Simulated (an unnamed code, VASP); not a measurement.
## SiTe2 in two plane-wave programs

Wanted: the spread between two codes on one cell, functional and k mesh. The cell is taken from a series of runs on this material, whose earlier steps may have relaxed, scaled, displaced or heated it; both programs get it as it stands.

Calculated with the unnamed code; plane waves, with VASP 6.6.1 beside it; PBE.

**1. The starting structure**

The cell holds 3 atoms: 1 Si and 2 Te. Its edges and angles: a = 3.578 Å, b = 3.659 Å, c = 31.000 Å, α = 90.0°, β = 90.0°, γ = 119.3°. Vacuum lies along c.

Coordinates:

```xyz
3
Lattice="3.5780 0.0000 0.0000 -1.7890 3.1916 0.0000 0.0000 0.0000 31.0000" Properties=species:S:1:pos:R:3
Si    0.0000    2.1537   10.0000
Te    1.7890    1.0509   11.8899
Te    1.7890    1.0509    8.1101
```

**2. VASP: zone-centre phonons, PBE**

Second derivatives magnify differences that forces hide, and they need a tight electronic threshold.

Lines of VASP's logs that name or quote its potential files are left out.

File INCAR:

```
SYSTEM = SiTe2
PREC = Accurate
ENCUT = 500
EDIFF = 1E-08
NELM = 120
ISMEAR = 1
SIGMA = 0.2
LREAL = .FALSE.
ALGO = Normal
GGA = PE
NBANDS = 14
LORBIT = 11
LWAVE = .FALSE.
LCHARG = .FALSE.
ISIF = 2
LDIPOL = .TRUE.
IDIPOL = 3
DIPOL = 0.5 0.5 0.323
LVHAR = .TRUE.
IBRION = 8
LASPH = .TRUE.
GGA_COMPAT = .FALSE.
NELMDL = -8
KPAR = 2
```

File POSCAR:

```
SiTe2
1.0
    3.5780412400      0.0000000000      0.0000000000
   -1.7890206200      3.1916348479      0.0000000000
    0.0000000000      0.0000000000     31.0000000000
Si Te
1 2
Direct
    0.3373986982      0.6747973964      0.3225806452
    0.6646339842      0.3292679684      0.3835457587
    0.6646339842      0.3292679684      0.2616155317
```

File KPOINTS:

```
Automatic mesh
0
Gamma
15 15 1
0 0 0
```

PAW data sets: Si and Te (PBE family, release 64).

On the command line:

```sh
$ mpirun -np 2 vasp_std
```

Numbers of over 12 decimals in the logs are rounded to 6 here.

What it wrote:

```text
[banner, memory and clock lines left out]
running    2 mpi-ranks, on    1 nodes
 distrk:  each k-point on    1 cores,    2 groups
 distr:  one band on    1 cores,    1 groups

 POSCAR found type information on POSCAR SiTe
 POSCAR found :  2 types and       3 ions
 LDA part: xc-table for (Slater+PW92), standard interpolation
 POSCAR, INCAR and KPOINTS ok, starting setup
 FFT: planning ... GRIDC
 FFT: planning ... GRID_SOFT
 FFT: planning ... GRID
 WAVECAR not read
 entering main loop
       N       E                     dE             d eps       ncg     rms          rms(c)
DAV:   1     0.101689518069E+03    0.10169E+03   -0.42660E+03  1792   0.734E+02
DAV:   2    -0.982874356500E+00   -0.10267E+03   -0.95007E+02  3058   0.122E+02
DAV:   3    -0.106095483305E+02   -0.96267E+01   -0.94713E+01  2382   0.463E+01
DAV:   4    -0.108795663837E+02   -0.27002E+00   -0.26938E+00  2396   0.967E+00
DAV:   5    -0.108896076499E+02   -0.10041E-01   -0.10041E-01  2858   0.198E+00
DAV:   6    -0.108897245976E+02   -0.11695E-03   -0.11695E-03  2572   0.179E-01
DAV:   7    -0.108897295387E+02   -0.49410E-05   -0.49412E-05  2874   0.343E-02
DAV:   8    -0.108897296087E+02   -0.70010E-07   -0.69974E-07  2614   0.335E-03    0.816E+00
DAV:   9    -0.108216477579E+02    0.68082E-01   -0.81503E-02  2242   0.208E+00    0.453E+00
DAV:  10    -0.108109949097E+02    0.10653E-01   -0.44317E-02  2448   0.121E+00    0.589E-01
DAV:  11    -0.108108116698E+02    0.18324E-03   -0.37052E-03  2406   0.382E-01    0.295E-01
DAV:  12    -0.108105709429E+02    0.24073E-03   -0.50228E-04  2640   0.133E-01    0.104E-01
DAV:  13    -0.108104637734E+02    0.10717E-03   -0.12036E-04  2418   0.599E-02    0.232E-02
DAV:  14    -0.108104776578E+02   -0.13884E-04   -0.21716E-05  2412   0.237E-02    0.181E-02
[...]
DAV:  21    -0.108107475517E+02   -0.44078E-05   -0.86797E-08  2160   0.906E-04    0.211E-04
DAV:  22    -0.108107489367E+02   -0.13851E-05   -0.13186E-08  2262   0.340E-04    0.192E-04
DAV:  23    -0.108107502527E+02   -0.13160E-05   -0.17525E-08  2106   0.341E-04    0.709E-05
DAV:  24    -0.108107507533E+02   -0.50062E-06   -0.33537E-09  1806   0.173E-04    0.370E-05
DAV:  25    -0.108107510278E+02   -0.27447E-06   -0.15210E-09  1532   0.125E-04    0.396E-05
DAV:  26    -0.108107510597E+02   -0.31891E-07    0.45310E-10  1704   0.430E-05    0.263E-05
DAV:  27    -0.108107510834E+02   -0.23704E-07    0.51339E-10  1386   0.327E-05    0.916E-06
DAV:  28    -0.108107510851E+02   -0.17643E-08    0.61708E-10  1604   0.127E-05
   1 F= -.10810751E+02 E0= -.10812300E+02  d E =0.464706E-02
 Linear response reoptimize wavefunctions to high precision
DAV:   1    -0.108107510858E+02   -0.65222E-09    0.62872E-10  1468   0.625E-06
DAV:   2    -0.108107510858E+02    0.20009E-10    0.63117E-10  1568   0.286E-06
 Linear response DOF=           6
 Linear response progress:
  Degree of freedom:   1/  6
       N       E                     dE             d eps       ncg     rms          rms(c)
RMM:   1    -0.160839489343E-01   -0.16084E-01    0.45447E-03  7317   0.719E-01
RMM:   2    -0.145512193946E-01    0.15327E-02   -0.98192E-04  4988   0.173E-01    0.609E-02
RMM:   3    -0.145292262726E-01    0.21993E-04   -0.41388E-05  4988   0.402E-02    0.349E-02
RMM:   4    -0.145211862216E-01    0.80401E-05   -0.12989E-05  5139   0.232E-02    0.415E-03
RMM:   5    -0.145148443783E-01    0.63418E-05   -0.73980E-07  5404   0.588E-03    0.164E-03
RMM:   6    -0.145105537422E-01    0.42906E-05   -0.70376E-08  5458   0.147E-03    0.457E-04
RMM:   7    -0.145107457170E-01   -0.19197E-06   -0.63036E-09  5489   0.504E-04    0.121E-04
RMM:   8    -0.145112121893E-01   -0.46647E-06   -0.11852E-09  5547   0.162E-04    0.259E-05
RMM:   9    -0.145110894246E-01    0.12276E-06   -0.35731E-10  5649   0.566E-05    0.981E-06
RMM:  10    -0.145110598641E-01    0.29561E-07   -0.97971E-10  5751   0.162E-05    0.249E-06
RMM:  11    -0.145110625209E-01   -0.26568E-08   -0.19869E-09  5406   0.805E-06    0.625E-07
 first order change of Fermi-energy  -0.13430E-03
 force on displaced ion       1 direction 1 :  -2.215   0.002   0.000
 Linear response progress:
  Degree of freedom:   2/  6
       N       E                     dE             d eps       ncg     rms          rms(c)
RMM:   1    -0.166955255197E-01   -0.16696E-01    0.52826E-03  4159   0.737E-01
RMM:   2    -0.149627606675E-01    0.17328E-02   -0.11011E-03  2865   0.182E-01    0.661E-02
RMM:   3    -0.149499291982E-01    0.12831E-04   -0.48431E-05  2842   0.428E-02    0.379E-02
RMM:   4    -0.149529035650E-01   -0.29744E-05   -0.14130E-05  2946   0.238E-02    0.461E-03
RMM:   5    -0.149487216024E-01    0.41820E-05   -0.81775E-07  3091   0.598E-03    0.178E-03
RMM:   6    -0.149439538602E-01    0.47677E-05   -0.91107E-08  3061   0.165E-03    0.530E-04
RMM:   7    -0.149440622184E-01   -0.10836E-06   -0.11854E-08  3111   0.611E-04    0.146E-04
RMM:   8    -0.149446311536E-01   -0.56894E-06   -0.24960E-09  3130   0.202E-04    0.377E-05
RMM:   9    -0.149445380237E-01    0.93130E-07   -0.64087E-10  3206   0.686E-05    0.151E-05
RMM:  10    -0.149444757664E-01    0.62257E-07   -0.35876E-10  3261   0.274E-05    0.413E-06
RMM:  11    -0.149444810856E-01   -0.53192E-08   -0.11327E-09  3324   0.138E-05    0.250E-06
 first order change of Fermi-energy   0.11551E+00
[...]
RMM:   3    -0.379164797429E-01   -0.38558E-02   -0.71350E-03  3604   0.232E-01    0.334E-01
RMM:   4    -0.293391839987E-01    0.85773E-02   -0.21538E-03  3364   0.141E-01    0.755E-02
RMM:   5    -0.293842234868E-01   -0.45039E-04   -0.32238E-04  3043   0.678E-02    0.264E-02
RMM:   6    -0.293926392485E-01   -0.84158E-05   -0.80258E-06  3101   0.165E-02    0.151E-02
RMM:   7    -0.294358226312E-01   -0.43183E-04   -0.66533E-06  3275   0.119E-02    0.324E-03
RMM:   8    -0.294347992591E-01    0.10234E-05   -0.29242E-07  3151   0.292E-03    0.175E-03
RMM:   9    -0.294504693184E-01   -0.15670E-04   -0.74130E-07  3232   0.311E-03    0.902E-04
RMM:  10    -0.294583264562E-01   -0.78571E-05   -0.38050E-07  3190   0.196E-03    0.521E-04
RMM:  11    -0.294625292042E-01   -0.42027E-05   -0.33439E-07  3265   0.152E-03    0.209E-04
RMM:  12    -0.294650632889E-01   -0.25341E-05   -0.34574E-07  3376   0.126E-03    0.153E-04
RMM:  13    -0.294647592574E-01    0.30403E-06   -0.10422E-07  3452   0.525E-04    0.106E-04
RMM:  14    -0.294642055224E-01    0.55374E-06   -0.16426E-07  3397   0.388E-04    0.320E-05
RMM:  15    -0.294635390520E-01    0.66647E-06   -0.10035E-07  3431   0.210E-04    0.375E-05
RMM:  16    -0.294630950030E-01    0.44405E-06   -0.67042E-08  3428   0.986E-05    0.185E-05
RMM:  17    -0.294628359227E-01    0.25908E-06   -0.20732E-08  3363   0.456E-05    0.239E-06
RMM:  18    -0.294627953068E-01    0.40616E-07   -0.97504E-09  3224   0.151E-05    0.227E-06
RMM:  19    -0.294627863896E-01    0.89172E-08   -0.30782E-09  2996   0.970E-06    0.170E-06
 first order change of Fermi-energy  -0.16269E-01
 force on displaced ion       1 direction 3 :   0.000  -0.001   2.221
 Linear response progress:
  Degree of freedom:   4/  6
       N       E                     dE             d eps       ncg     rms          rms(c)
RMM:   1    -0.378230957979E-01   -0.37823E-01    0.27818E-02  7424   0.965E-01
RMM:   2    -0.374698900291E-01    0.35321E-03   -0.16117E-03  5108   0.254E-01    0.440E-02
RMM:   3    -0.374894269613E-01   -0.19537E-04   -0.92676E-05  5129   0.579E-02    0.331E-02
RMM:   4    -0.374864671637E-01    0.29598E-05   -0.83574E-06  5432   0.184E-02    0.196E-02
RMM:   5    -0.374864173213E-01    0.49842E-07   -0.27105E-06  5257   0.116E-02    0.225E-03
RMM:   6    -0.374828934956E-01    0.35238E-05   -0.11285E-06  5580   0.303E-03    0.156E-03
RMM:   7    -0.374798339454E-01    0.30596E-05    0.34568E-07  5483   0.114E-03    0.639E-04
RMM:   8    -0.374772161749E-01    0.26178E-05    0.13519E-08  5567   0.554E-04    0.134E-04
RMM:   9    -0.374775913538E-01   -0.37518E-06    0.26870E-10  5786   0.143E-04    0.764E-05
RMM:  10    -0.374777530556E-01   -0.16170E-06   -0.17380E-09  5675   0.592E-05    0.165E-05
RMM:  11    -0.374777600980E-01   -0.70423E-08    0.37173E-09  5814   0.188E-05    0.291E-06
 first order change of Fermi-energy  -0.95303E-04
 force on displaced ion       2 direction 1 :  -0.987  -0.003   0.008
 Linear response progress:
  Degree of freedom:   5/  6
       N       E                     dE             d eps       ncg     rms          rms(c)
RMM:   1    -0.387991099888E-01   -0.38799E-01    0.30892E-02  4254   0.983E-01
RMM:   2    -0.384607616569E-01    0.33835E-03   -0.17086E-03  2902   0.258E-01    0.468E-02
RMM:   3    -0.384850948003E-01   -0.24333E-04   -0.96336E-05  2898   0.597E-02    0.356E-02
RMM:   4    -0.384891471956E-01   -0.40524E-05   -0.92905E-06  3069   0.196E-02    0.203E-02
RMM:   5    -0.385015156538E-01   -0.12368E-04   -0.26924E-06  3084   0.118E-02    0.489E-03
RMM:   6    -0.384991964169E-01    0.23192E-05   -0.12734E-06  3093   0.392E-03    0.196E-03
RMM:   7    -0.384962239675E-01    0.29724E-05   -0.42758E-08  3098   0.142E-03    0.614E-04
RMM:   8    -0.384945928946E-01    0.16311E-05    0.10279E-08  3212   0.511E-04    0.115E-04
RMM:   9    -0.384948125025E-01   -0.21961E-06   -0.39239E-09  3257   0.148E-04    0.658E-05
RMM:  10    -0.384949786888E-01   -0.16619E-06    0.38735E-09  3196   0.649E-05    0.163E-05
RMM:  11    -0.384950075091E-01   -0.28820E-07    0.19073E-09  3296   0.275E-05    0.381E-06
RMM:  12    -0.384950035173E-01    0.39918E-08   -0.21387E-09  3308   0.144E-05    0.203E-06
 first order change of Fermi-energy  -0.57898E-01
 force on displaced ion       2 direction 2 :   0.000  -1.079  -0.200
 Linear response progress:
  Degree of freedom:   6/  6
       N       E                     dE             d eps       ncg     rms          rms(c)
RMM:   1    -0.883772566034E-01   -0.88377E-01    0.23613E-01  5183   0.156E+00
RMM:   2    -0.849124142508E-01    0.34648E-02   -0.44172E-03  3080   0.541E-01    0.318E-01
RMM:   3    -0.946615521589E-01   -0.97491E-02   -0.16663E-02  3608   0.374E-01    0.477E-01
RMM:   4    -0.751391009925E-01    0.19522E-01   -0.46402E-03  3525   0.215E-01    0.660E-02
RMM:   5    -0.750716853361E-01    0.67416E-04   -0.28995E-04  3149   0.669E-02    0.218E-02
RMM:   6    -0.751297473435E-01   -0.58062E-04   -0.86842E-06  3154   0.171E-02    0.162E-02
RMM:   7    -0.752434875104E-01   -0.11374E-03   -0.84161E-06  3215   0.122E-02    0.287E-03
RMM:   8    -0.752677095179E-01   -0.24222E-04   -0.59145E-07  3318   0.340E-03    0.211E-03
RMM:   9    -0.753330288991E-01   -0.65319E-04   -0.19290E-06  3147   0.449E-03    0.916E-04
RMM:  10    -0.753401597280E-01   -0.71308E-05   -0.10339E-07  3241   0.109E-03    0.764E-04
RMM:  11    -0.753664043096E-01   -0.26245E-04   -0.11064E-06  3154   0.266E-03    0.370E-04
RMM:  12    -0.753680836260E-01   -0.16793E-05   -0.29464E-08  3369   0.558E-04    0.286E-04
RMM:  13    -0.753719755894E-01   -0.38920E-05   -0.15859E-07  3380   0.108E-03    0.155E-04
RMM:  14    -0.753722194041E-01   -0.24381E-06    0.86707E-08  3442   0.337E-04    0.955E-05
RMM:  15    -0.753705581423E-01    0.16613E-05   -0.10908E-07  3418   0.645E-04    0.630E-05
RMM:  16    -0.753703717182E-01    0.18642E-06    0.37835E-08  3395   0.910E-05    0.436E-05
RMM:  17    -0.753689055932E-01    0.14661E-05   -0.54229E-08  3449   0.157E-04    0.330E-05
RMM:  18    -0.753686429979E-01    0.26260E-06   -0.88188E-08  3490   0.603E-05    0.182E-05
RMM:  19    -0.753684452813E-01    0.19772E-06   -0.37323E-08  3349   0.301E-05    0.648E-06
RMM:  20    -0.753683260328E-01    0.11925E-06   -0.17027E-08  3405   0.193E-05    0.529E-06
RMM:  21    -0.753683176907E-01    0.83421E-08   -0.57622E-09  3157   0.135E-05    0.240E-06
 first order change of Fermi-energy   0.46258E+00
 force on displaced ion       2 direction 3 :   0.000  -0.199  -6.844
 Linear response finished
```

Hardware: 2 MPI ranks of Intel Xeon Platinum 8488C (Sapphire Rapids), shared host.

OUTCAR, selected parts (step 2):

```text
ion  position               nearest neighbor table
   1  0.337  0.675  0.323-   3 2.82   2 2.82   3 2.83   3 2.83   2 2.83   2 2.83
   2  0.665  0.329  0.384-   1 2.82   1 2.83   1 2.83
   3  0.665  0.329  0.262-   1 2.82   1 2.83   1 2.83

  LATTYP: Found a base centered orthorhombic cell.
 ALAT       =     3.5780412400
 B/A-ratio  =     1.7840123318
 C/A-ratio  =     8.6639582723

 Subroutine GETGRP returns: Found  4 space group operations
 (whereof  2 operations were pure point group operations)

The static configuration has the point symmetry C_1h.
 The point group associated with its full space group is C_2v.

 Found     64 irreducible k-points:

   k-points           NKPTS =     64   k-points in BZ     NKDIM =     64   number of bands    NBANDS=     14

   dimension x,y,z NGX =    28 NGY =   28 NGZ =  240
   dimension x,y,z NGXF=    56 NGYF=   56 NGZF=  480

   ENCUT  =  500.0 eV  36.75 Ry    6.06 a.u.   6.52  6.67 56.52*2*pi/ulx,y,z

   NELECT =      16.0000    total number of electrons

 k-points in reciprocal lattice and weights: Automatic mesh
   0.00000000  0.00000000  0.00000000       0.004
   0.06666667  0.00000000  0.00000000       0.018
   0.13333333 -0.00000000  0.00000000       0.018
   0.20000000  0.00000000  0.00000000       0.018
   0.26666667 -0.00000000  0.00000000       0.018
   0.33333333  0.00000000  0.00000000       0.018
   0.40000000 -0.00000000  0.00000000       0.018
   0.46666667  0.00000000  0.00000000       0.018
   0.00000000  0.06666667  0.00000000       0.009
[...]
0.00000000  0.46666667  0.00000000       0.009
   0.06666667  0.46666667  0.00000000       0.009

 dipolmoment           0.000000      0.000000     -0.000000 electrons x Angstroem

 average (electrostatic) potential at core
       1 -92.2330       2 -96.7651       3 -96.7651

  Total       -0.8844605     -0.8253714      0.0211500      0.0000000      0.0000000      0.0000000
  in kB       -4.0028453     -3.7354226      0.0957194      0.0000000      0.0000000      0.0000000
  external PRESSURE =      -2.5475162 kB  Pullay stress =       0.0000000 kB

  energy-cutoff  :      500.00
  volume of cell :      354.01
      direct lattice vectors                 reciprocal lattice vectors
     3.578041240  0.000000000  0.000000000     0.279482525  0.156659525  0.000000000
    -1.789020620  3.191634848  0.000000000     0.000000000  0.313319050  0.000000000
     0.000000000  0.000000000 31.000000000     0.000000000  0.000000000  0.032258065

 POSITION                                       TOTAL-FORCE (eV/Angst)
 -----------------------------------------------------------------------------------
     -0.00000      2.15371     10.00000        -0.000000     -0.001250      0.000000
      1.78902      1.05090     11.88992         0.000000      0.000625      0.006904
      1.78902      1.05090      8.11008         0.000000      0.000625     -0.006904
 -----------------------------------------------------------------------------------
    total drift:                               -0.000000     -0.000069     -0.000003

 Eigenvectors and eigenvalues of the dynamical matrix
 ----------------------------------------------------

   1 f  =    4.696497 THz    29.508962 2PiTHz  156.658284 cm-1    19.423143 meV
             X         Y         Z           dx          dy          dz
     -0.000000  2.153707 10.000000     0.000000    0.925459    0.000000
      1.789021  1.050903 11.889919    -0.000000   -0.216862   -0.157269
      1.789021  1.050903  8.110081    -0.000000   -0.216862    0.157269

   2 f  =    4.624935 THz    29.059323 2PiTHz  154.271220 cm-1    19.127185 meV
             X         Y         Z           dx          dy          dz
     -0.000000  2.153707 10.000000     0.949193   -0.000000    0.000000
      1.789021  1.050903 11.889919    -0.222523    0.000000   -0.000000
      1.789021  1.050903  8.110081    -0.222523    0.000000   -0.000000

   3 f  =    4.511567 THz    28.347013 2PiTHz  150.489684 cm-1    18.658334 meV
             X         Y         Z           dx          dy          dz
     -0.000000  2.153707 10.000000     0.000000    0.000000   -0.389473
      1.789021  1.050903 11.889919    -0.000000    0.009274    0.651206
      1.789021  1.050903  8.110081    -0.000000   -0.009274    0.651206

   4 f  =    3.533761 THz    22.203277 2PiTHz  117.873591 cm-1    14.614456 meV
             X         Y         Z           dx          dy          dz
     -0.000000  2.153707 10.000000    -0.000000   -0.211096    0.000000
      1.789021  1.050903 11.889919     0.000000    0.049526   -0.689396
      1.789021  1.050903  8.110081    -0.000000    0.049526    0.689396

   5 f  =    1.412618 THz     8.875744 2PiTHz   47.119881 cm-1     5.842118 meV
             X         Y         Z           dx          dy          dz
     -0.000000  2.153707 10.000000    -0.000000    0.000000    0.004086
      1.789021  1.050903 11.889919     0.000000   -0.707011    0.011291
      1.789021  1.050903  8.110081    -0.000000    0.707011    0.011291

   6 f  =    1.290035 THz     8.105529 2PiTHz   43.030934 cm-1     5.335153 meV
             X         Y         Z           dx          dy          dz
     -0.000000  2.153707 10.000000    -0.000000   -0.000000   -0.000000
      1.789021  1.050903 11.889919     0.707107   -0.000000   -0.000000
      1.789021  1.050903  8.110081    -0.707107   -0.000000   -0.000000

   7 f/i=    0.000834 THz     0.005240 2PiTHz    0.027816 cm-1     0.003449 meV
             X         Y         Z           dx          dy          dz
     -0.000000  2.153707 10.000000     0.314695    0.000000    0.000000
      1.789021  1.050903 11.889919     0.671181    0.000000    0.000000
      1.789021  1.050903  8.110081     0.671181    0.000000   -0.000000

   8 f/i=    0.001437 THz     0.009027 2PiTHz    0.047925 cm-1     0.005942 meV
             X         Y         Z           dx          dy          dz
     -0.000000  2.153707 10.000000    -0.000000    0.314585    0.000000
      1.789021  1.050903 11.889919    -0.000000    0.671206    0.000056
      1.789021  1.050903  8.110081    -0.000000    0.671206   -0.000056

   9 f/i=    5.140357 THz    32.297816 2PiTHz  171.463854 cm-1    21.258799 meV
             X         Y         Z           dx          dy          dz
     -0.000000  2.153707 10.000000     0.000000    0.000000   -0.921029
      1.789021  1.050903 11.889919     0.000000   -0.007058   -0.275324
      1.789021  1.050903  8.110081     0.000000    0.007058   -0.275324

 ELASTIC MODULI CONTR FROM IONIC RELAXATION (kBar)
 Direction    XX          YY          ZZ          XY          YZ          ZX
 --------------------------------------------------------------------------------
 XX         -54.5455      0.7632    -69.4930      0.0000     -0.0000      0.0000
 YY           0.7632    -16.6108    -45.9324     -0.0000      0.0000     -0.0000
 ZZ         -69.4930    -45.9324   -221.0687     -0.0000      0.0000     -0.0000
 XY           0.0000     -0.0000     -0.0000     -2.3871     -0.0000     -0.0000
 YZ          -0.0000      0.0000      0.0000     -0.0000     -0.2861     -0.0000
 ZX           0.0000     -0.0000     -0.0000     -0.0000     -0.0000    -60.6990
 --------------------------------------------------------------------------------

 vacuum level on the upper side and lower side of the slab         2.616         2.616
```

Energies printed during the response cycles are not total energies of the cell.

**Going back: the dipole correction in a response run**

The input of VASP's phonon run in step 2 combines linear response (IBRION = 8) with the dipole correction (LDIPOL). VASP doesn't warn of that, but in this version the combination can spoil the modes that move atoms along the normal. The modes show it: a free slab can be moved in any direction at no cost, so three of them must be zero, yet only two lie within 10 cm⁻¹ of zero.

The rerun leaves the dipole correction out. Changes to INCAR:

```diff
-LDIPOL = .TRUE.
-IDIPOL = 3
-DIPOL = 0.5 0.5 0.323
-LVHAR = .TRUE.
-KPAR = 2
+KPAR = 8
```

KPAR shares the k points among the ranks. The runs of the test:

| run | LDIPOL |
| --- | --- |
| first run | on |
| rerun | off |
| finite displacements | on |

The modes in cm⁻¹, with imaginary ones negative and each column sorted, so that a row need not be the same vibration throughout:

| no. | first run | rerun | finite displacements |
| --- | --- | --- | --- |
| 1 | -171.5 | -0.1 | 0.0 |
| 2 | 0.0 | 0.0 | 0.0 |
| 3 | 0.0 | 0.0 | 0.0 |
| 4 | 43.0 | 43.0 | 43.7 |
| 5 | 47.1 | 47.0 | 47.2 |
| 6 | 117.9 | 117.9 | 117.9 |
| 7 | 150.5 | 138.7 | 138.8 |
| 8 | 154.3 | 154.3 | 154.2 |
| 9 | 156.7 | 156.7 | 156.6 |

Finite displacements (IBRION = 6) are an independent check, and do work with the dipole correction. Row by row, the rerun and that check differ by at most 0.7 cm⁻¹. The first run was on 2 MPI ranks of Intel Xeon Platinum 8488C (Sapphire Rapids), shared host. The new runs used another build of VASP 6.6.1, on 8 MPI ranks of AMD EPYC (Zen 4) in a virtual machine, shared host.

Row by row, the first run and the rerun differ most at no. 1 (-171.5 against -0.1 cm⁻¹) and no. 7 (150.5 against 138.7 cm⁻¹). The new values replace the first ones. The other numbers above are still those of the first settings.

[end of part 1 of 2]

[Lines on the potential files, build, host, timing and source positions are cut from VASP's logs without a mark.]

[Logs are printed without paths, hosts, clocks, repeated set-up lines and the standing remarks that a program may print on its own settings, such as how far it seeks lower states.]

[Hosts, paths, dates, database ids (printed as entryN), source tags and the programs' standing remarks are cut or masked in the printed files.]

[VASP runs that did not converge can be left out without a line of their own.]
